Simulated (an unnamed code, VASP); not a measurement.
# CO2: VASP beside the unnamed code, part 2 of 2

Aim: how closely do two programs agree when they are given the same cell, functional and k mesh? The cell is taken from a series of runs on this material, whose earlier steps may have relaxed, scaled, displaced or heated it; both programs get it as it stands.

VASP 6.6.1 and the unnamed code.

So far: Starting point; VASP: G0W0 gap, r2SCAN.

## Step 3: unnamed code: G0W0 gap, r2SCAN

Level of this step: the unnamed code beside VASP: G0W0 on Kohn-Sham DFT, plane waves, r2SCAN (unnamed code).

The unnamed code runs on its PAW soft_1 files.

The same cell, functional and mesh now go to the unnamed code, which takes its cutoff from its data sets.

Input file input.yaml:

```yaml
crystal:
  lattice:
    - [5.49707328, 0.0, 0.0]
    - [0.0, 5.49707328, 0.0]
    - [0.0, 0.0, 5.49707328]
  atoms:
    - { symbol: C, position: [0.0, 0.0, 0.0] }
    - { symbol: C, position: [0.5, 0.0, 0.5] }
    - { symbol: C, position: [0.5, 0.5, 0.0] }
    - { symbol: C, position: [0.0, 0.5, 0.5] }
    - { symbol: O, position: [0.12253698, 0.12253698, 0.12253698] }
    - { symbol: O, position: [0.37746302, 0.87746302, 0.62253698] }
    - { symbol: O, position: [0.62253698, 0.37746302, 0.87746302] }
    - { symbol: O, position: [0.87746302, 0.62253698, 0.37746302] }
    - { symbol: O, position: [0.87746302, 0.87746302, 0.87746302] }
    - { symbol: O, position: [0.62253698, 0.12253698, 0.37746302] }
    - { symbol: O, position: [0.37746302, 0.62253698, 0.12253698] }
    - { symbol: O, position: [0.12253698, 0.37746302, 0.62253698] }
kpoints:
  mp_grid: { grid: [2, 2, 2] }
hamiltonian:
  xc: r2scan
  pseudopotentials: { kind: paw, paw: { folder: soft_1 } }
scf:
  occupations: { method: fixed }
gw:
  n_empty_bands: 377
  ecut_chi: 100
  qp_bands: [v4, c4]
  qp_kpoints: band_edges
  screening: { model: contour_deformation }
```

Launch:

```
$ dft run input.yaml --threads 4 --pin off --max-ram 138240MiB --backend cuda --events-out ev --progress --plain --runs-dir out --devices 1 --max-vram 26GiB
```

Numbers of over 12 decimals in the logs are rounded to 6 here.

The program printed:

```text
GPUs: using 1 of 1 available (devices: 1).
Engine: dft, x86_64-unknown-linux-gnu
Pseudopotentials: kind: paw
Pseudopotential: C, paw, valence charge 4, recommended cutoff 500 eV (meta_gga), soft_1/C.paw
Pseudopotential: O, paw, valence charge 6, recommended cutoff 500 eV (meta_gga), soft_1/O.paw
Functional definition: r2SCAN
  parameter k0 = 0.174
  parameter k1 = 0.065
  parameter a1 = 4.9479
  exchange = r2scan_x(k0 = k0, k1 = k1, a1 = a1)
  correlation = r2scan_c
device memory: the entry about to start is reckoned to put 3.7 GiB on a device that reports 37.6 GiB free (of which the cap on the GPU budget leaves the run 26.0 GiB)
GPU FFT provider: cuFFT
GPU libraries: cuBLAS 13.8.2, cuFFT 12.4.0, cuSOLVER 12.3.4
Crystal: 12 atoms, lattice volume = 166.110 Å³
Basis set: ecut = 500 eV, 4169 PW (Γ), exchange–correlation on 180×180×180 points (64 copies of the dense FFT grid, shifted against one another)
Bands: 44, of which v1, the nominal top of the filled ones, is band 32 counted from 1 (31 counted from 0)
Symmetry: 24 space group operations
Space group: Pa-3 (ITA 205), of the structure as read, at distance tolerance 5.5e-5 Å
k-points: 4 of 8
Non-local potential: C, projectors of the file, l = 0: 2, l = 1: 2, l = 2: 1
Non-local potential: O, projectors of the file, l = 0: 2, l = 1: 2, l = 2: 1
PAW form: soft (Blöchl's): semilocal exchange-correlation on the pseudo side does not see the compensation charge
PAW frozen core: C, regenerated for the run's functional (the file was generated under x = pbe(κ = 0.804, μ = 0.219515), c = pbe(β = 0.066725))
PAW frozen core: O, regenerated for the run's functional (the file was generated under x = pbe(κ = 0.804, μ = 0.219515), c = pbe(β = 0.066725))
PAW one-centre angular grid: C, 302 points (default); XC on 219 of its mesh's 2255 points in the sphere
PAW one-centre angular grid: O, 302 points (default); XC on 160 Gauss nodes
Initial density: superposition of atomic densities (chi_scale 0.1, normalization cell, long waves kept (reshape's long-wave potential 0.02 eV rms))
Initial wavefunctions: pseudopotential atomic-orbital guess
GPU buffer pool allocated for 91125 grid points (all kernels)
GPU transforms: local potential and band sums: pruned to the plane-wave sphere, on 45×45×45
Functional: x = r2scan, c = r2scan; τ floored in thin density (d = 2e-4 eV/Å³)
SCF iter   1: F=—  HF=-5553.737716 eV  |F-HF|=—  |Δ(HF+E_count)|=         —  Δρ=9.81e-2  dr2=1.16e1  dr2_τ=2.94e0  ethr=3.10e-3  ⟨swp⟩=4.0  Hψ=688  notcnv=0  defer=18
preconditioner: auto → Resta (q_TF=auto, 2.327 Å⁻¹)  ε∞=2.7  [insulator: Δε(μ)=8.365 eV  Ē_g=17.667 eV  n_scr=32 (ndim 8)  ℏωp=23.0 eV  f_vac=0.065  ε∞_Penn≈2.7]
SCF iter   2: F=—  HF=-5551.074825 eV  |F-HF|=—  |Δ(HF+E_count)|=    2.66e0  Δρ=4.19e-2  dr2=1.43e0  dr2_τ=2.89e-1  ethr=3.10e-3  ⟨swp⟩=2.5  Hψ=371  notcnv=0  defer=24
SCF iter   3: F=—  HF=-5550.952049 eV  |F-HF|=—  |Δ(HF+E_count)|=   1.23e-1  Δρ=1.64e-2  dr2=2.97e-1  dr2_τ=2.77e-2  ethr=2.23e-3  ⟨swp⟩=3.0  Hψ=279  notcnv=0  defer=30
SCF iter   4: F=—  HF=-5550.940961 eV  |F-HF|=—  |Δ(HF+E_count)|=   1.11e-2  Δρ=3.56e-3  dr2=9.90e-3  dr2_τ=1.59e-3  ethr=4.65e-4  ⟨swp⟩=2.5  Hψ=271  notcnv=0  defer=34
SCF iter   5: F=—  HF=-5550.947226 eV  |F-HF|=—  |Δ(HF+E_count)|=   6.26e-3  Δρ=5.01e-4  dr2=2.27e-4  dr2_τ=4.06e-5  ethr=1.55e-5  ⟨swp⟩=3.0  Hψ=311  notcnv=0  defer=34
SCF iter   6: F=—  HF=-5550.947375 eV  |F-HF|=—  |Δ(HF+E_count)|=   1.49e-4  Δρ=1.13e-4  dr2=1.16e-5  dr2_τ=4.68e-6  ethr=3.55e-7  ⟨swp⟩=2.0  Hψ=286  notcnv=0  defer=34
SCF iter   7: F=—  HF=-5550.947380 eV  |F-HF|=—  |Δ(HF+E_count)|=   5.22e-6  Δρ=2.30e-5  dr2=4.84e-7  dr2_τ=4.84e-8  ethr=1.82e-8  ⟨swp⟩=2.2  Hψ=299  notcnv=0  defer=19
SCF iter   8: F=-5550.947380 eV  HF=-5550.947380 eV  |F-HF|=2.92e-9  |Δ(HF+E_count)|=   8.97e-8  Δρ=3.12e-6  dr2=1.18e-8  dr2_τ=7.19e-10  ethr=1.56e-10  ⟨swp⟩=10.2  Hψ=754  notcnv=0
SCF 1 converged in 8 iterations: F = -5550.947380 eV  dr2 = 1.18e-8
  greatest PAW one-centre occupation: 0.888 electrons in one spin orbital (limit 2), on the O atom at site 10 (counted from 0), in its partial waves of l = 0
device memory: the entry about to start is reckoned to put 4.7 GiB (of the 4.7 GiB reckoned in all, the device holds 0.1 GiB already) on a device that reports 37.5 GiB free (of which the cap on the GPU budget leaves the run 25.9 GiB)
NSCF: frozen V_eff on 4 k-points
the band table was solved once the SCF had ended and its energy, with any forces and stress, was formed, with the checks that follow a solve (673 applications of the Hamiltonian). They found nothing against the state; the energy, forces and stress were not computed again (output.eigenvalues in the input reference)
device memory: the entry about to start is reckoned to put 4.3 GiB on a device that reports 37.5 GiB free (of which the cap on the GPU budget leaves the run 26.0 GiB)
NSCF: frozen V_eff on 4 k-points
G₀W₀ screening: q 1/4
[... further progress lines ...]
SCF converged after 8 iterations
Free energy (F): -5550.947380 eV
Harris-Foulkes:  -5550.947380 eV  (|F-HF|=2.92e-9)
Internal energy: -5550.947380 eV  (E = F + TS)
E sigma→0 (E₀):  -5550.947380 eV
Fermi energy:    -2.131938 eV
--- Per-component energies (eV) ---
  E_band       = -622.442172
  E_kinetic    = 1684.910318
  E_local      = -4590.880599  (includes V_loc(G=0)·N_el)
  E_nonlocal   = 512.366558
  E_hartree    = 1572.362701
  E_xc         = -735.218092
  E_vxc        = -1055.738483  (∫ρ·V_xc dr)
  E_paw        = -1724.459933  (= ΣΔE_a)
  E_vpaw       = -390.853258  (= ΣTr[D̂ρ^β])
  E_aug_tail   = 0.002184  (compensation charges beyond the density's cutoff)
  E_vtau       = 73.019002  (kinetic-family band-sum trace: ∫τ·v_τ [+ j·A + Jᵃ·Aᵃ] dr)
  E_ewald      = -2269.675893
  E_core_change = -0.354625  (= ΣΔE_core)
  E_smearing   = -0.000000  (= −TS)
  E_closure    = -0.000000  (closes the sum)
  Σ components = -5550.947380   (vs F -5550.947380, Δ=0.00e0)
--- Band table (eV) ---
  k-point 0: bands = [... 28 lower, -2.3613, -2.3613, -2.1319, -2.1319, 5.3621, 6.5206, 6.5206, 6.5206, ... 8 higher]
  k-point 1: bands = [... 28 lower, -2.4795, -2.4795, -2.2159, -2.2159, 6.4642, 6.4642, 6.7308, 6.7308, ... 8 higher]
  k-point 2: bands = [... 28 lower, -2.4482, -2.4482, -2.4482, -2.4482, 6.4603, 6.4603, 6.4603, 6.4603, ... 8 higher]
  k-point 3: bands = [... 28 lower, -2.4985, -2.4985, -2.4985, -2.4985, 6.4440, 6.4440, 6.4440, 6.4440, ... 8 higher]
--- G₀W₀: contour deformation, 5 samples at zero and on the imaginary axis and 0 off it, 8 q-points, 377 empty bands' worth ---
  eigenvalues of the whole cell's RPA ε∞ on this k-mesh (on a slab, of 1 + 4πα/V) = 1.8857, 1.8857, 1.8857; static W/v taken at q = 0 is 0.530309
  bands read: the sum over 409 bands ends inside a degenerate multiplet in 3 slots, whose members it reads at an even weight; the widest, k=2: bands 409 to 412 (counted from 1) at 1/4 each
  gw.qp_kpoints: band_edges: 4 of 4 stored k-points solved, in 1 pass; an edge of the gap read off the rows below is read off those points alone
    ik  band        ε_KS         Σx   Σc(E_QP)       V_xc       Z   E_QP_lin       E_QP  E_QP is
     0    29     -2.3613   -25.9154     3.2274   -20.8966  0.8304    -4.1734    -4.1526  root
     0    30     -2.3613   -25.9154     3.2274   -20.8966  0.8304    -4.1734    -4.1526  root
     0    31     -2.1319   -26.2540     3.2101   -21.3054  0.8302    -3.8894    -3.8704  root
     0    32     -2.1319   -26.2540     3.2101   -21.3054  0.8302    -3.8894    -3.8704  root
     0    33      5.3621    -6.3378    -3.1431   -10.9884  0.8887     6.8797     6.8697  root
     0    34      6.5206   -10.7617    -3.0477   -16.7798  0.8544     9.5372     9.4910  root
     0    35      6.5206   -10.7617    -3.0477   -16.7798  0.8544     9.5372     9.4910  root
     0    36      6.5206   -10.7617    -3.0477   -16.7798  0.8544     9.5372     9.4910  root
     1    29     -2.4795   -25.7803     3.2446   -20.7205  0.8303    -4.3163    -4.2946  root
     1    30     -2.4795   -25.7803     3.2446   -20.7205  0.8303    -4.3163    -4.2946  root
     1    31     -2.2159   -26.1577     3.2206   -21.1823  0.8302    -3.9902    -3.9706  root
     1    32     -2.2159   -26.1577     3.2206   -21.1823  0.8302    -3.9902    -3.9706  root
     1    33      6.4642   -10.1125    -3.1017   -16.0548  0.8580     9.3462     9.3047  root
     1    34      6.4642   -10.1125    -3.1017   -16.0548  0.8580     9.3462     9.3047  root
     1    35      6.7308    -9.8870    -3.2074   -15.8995  0.8581     9.5778     9.5357  root
     1    36      6.7308    -9.8870    -3.2074   -15.8995  0.8581     9.5778     9.5357  root
     2    29     -2.4482   -25.8275     3.2451   -20.7761  0.8302    -4.2759    -4.2544  root
     2    30     -2.4482   -25.8275     3.2451   -20.7761  0.8302    -4.2759    -4.2544  root
     2    31     -2.4482   -25.8275     3.2451   -20.7761  0.8302    -4.2759    -4.2544  root
     2    32     -2.4482   -25.8275     3.2451   -20.7761  0.8302    -4.2759    -4.2544  root
     2    33      6.4603   -10.0163    -3.0965   -15.9167  0.8589     9.3043     9.2640  root
     2    34      6.4603   -10.0163    -3.0965   -15.9167  0.8589     9.3043     9.2640  root
     2    35      6.4603   -10.0163    -3.0965   -15.9167  0.8589     9.3043     9.2640  root
     2    36      6.4603   -10.0163    -3.0965   -15.9167  0.8589     9.3043     9.2640  root
     3    29     -2.4985   -25.6565     3.2306   -20.6012  0.8307    -4.3451    -4.3232  root
     3    30     -2.4985   -25.6565     3.2306   -20.6012  0.8307    -4.3451    -4.3232  root
     3    31     -2.4985   -25.6565     3.2306   -20.6012  0.8307    -4.3451    -4.3232  root
     3    32     -2.4985   -25.6565     3.2306   -20.6012  0.8307    -4.3451    -4.3232  root
     3    33      6.4440   -10.6514    -3.0338   -16.6333  0.8551     9.4369     9.3920  root
     3    34      6.4440   -10.6514    -3.0338   -16.6333  0.8551     9.4369     9.3920  root
     3    35      6.4440   -10.6514    -3.0338   -16.6333  0.8551     9.4369     9.3920  root
     3    36      6.4440   -10.6514    -3.0338   -16.6333  0.8551     9.4369     9.3920  root
```

Elapsed: 9.3 s, on 1 × NVIDIA H100 80GB HBM3 (shared by up to 3 runs) with 4 threads of AMD EPYC 7R13 (Zen 3), shared host; peak memory 1.5 GiB.

Reading the cycles: dr2 is the Hartree energy of the density residual (eV), the measure of convergence; HF is the Harris–Foulkes estimate of the energy, which meets the free energy F at convergence.

## Step 4: Comparison

Known differences besides the potentials themselves: VASP keeps PBE cores, the unnamed code makes them for the functional; fixed occupations in the unnamed code, narrow Gaussian smearing in VASP; the cutoff is 500 eV in the unnamed code and 440 eV in VASP; the unnamed code integrates over frequency by contour deformation, VASP on a grid of NOMEGA points; the unnamed code's G0W0 levels solve the quasiparticle equation, VASP's are linearised. Total energies have different zeros and are not compared.

Compared:

| quantity | unnamed code | VASP | difference |
| --- | --- | --- | --- |
| G0W0 gap on the mesh (eV) | 10.74 | 10.68 | +0.06 |
| Kohn-Sham gap under it (eV) | 7.49 | 7.48 | +0.02 |

## Step 5: Summary of results

```json
{
 "difference in G0W0 gap on the mesh (G0W0 gap, r2SCAN)": "0.058 eV"
}
```

What this shows: The difference in G0W0 gap on the mesh is 0.058 eV (G0W0 gap, r2SCAN). Such differences can come from data sets, numerical settings and the points named under the comparisons, not from the functional's error against experiment.

[Lines on the potential files, build, host, timing and source positions are cut from VASP's logs without a mark.]

[Logs are printed without paths, hosts, clocks, repeated set-up lines and the standing remarks that a program may print on its own settings, such as how far it seeks lower states.]

[Hosts, paths, dates, database ids (printed as entryN), source tags and the programs' standing remarks are cut or masked in the printed files.]
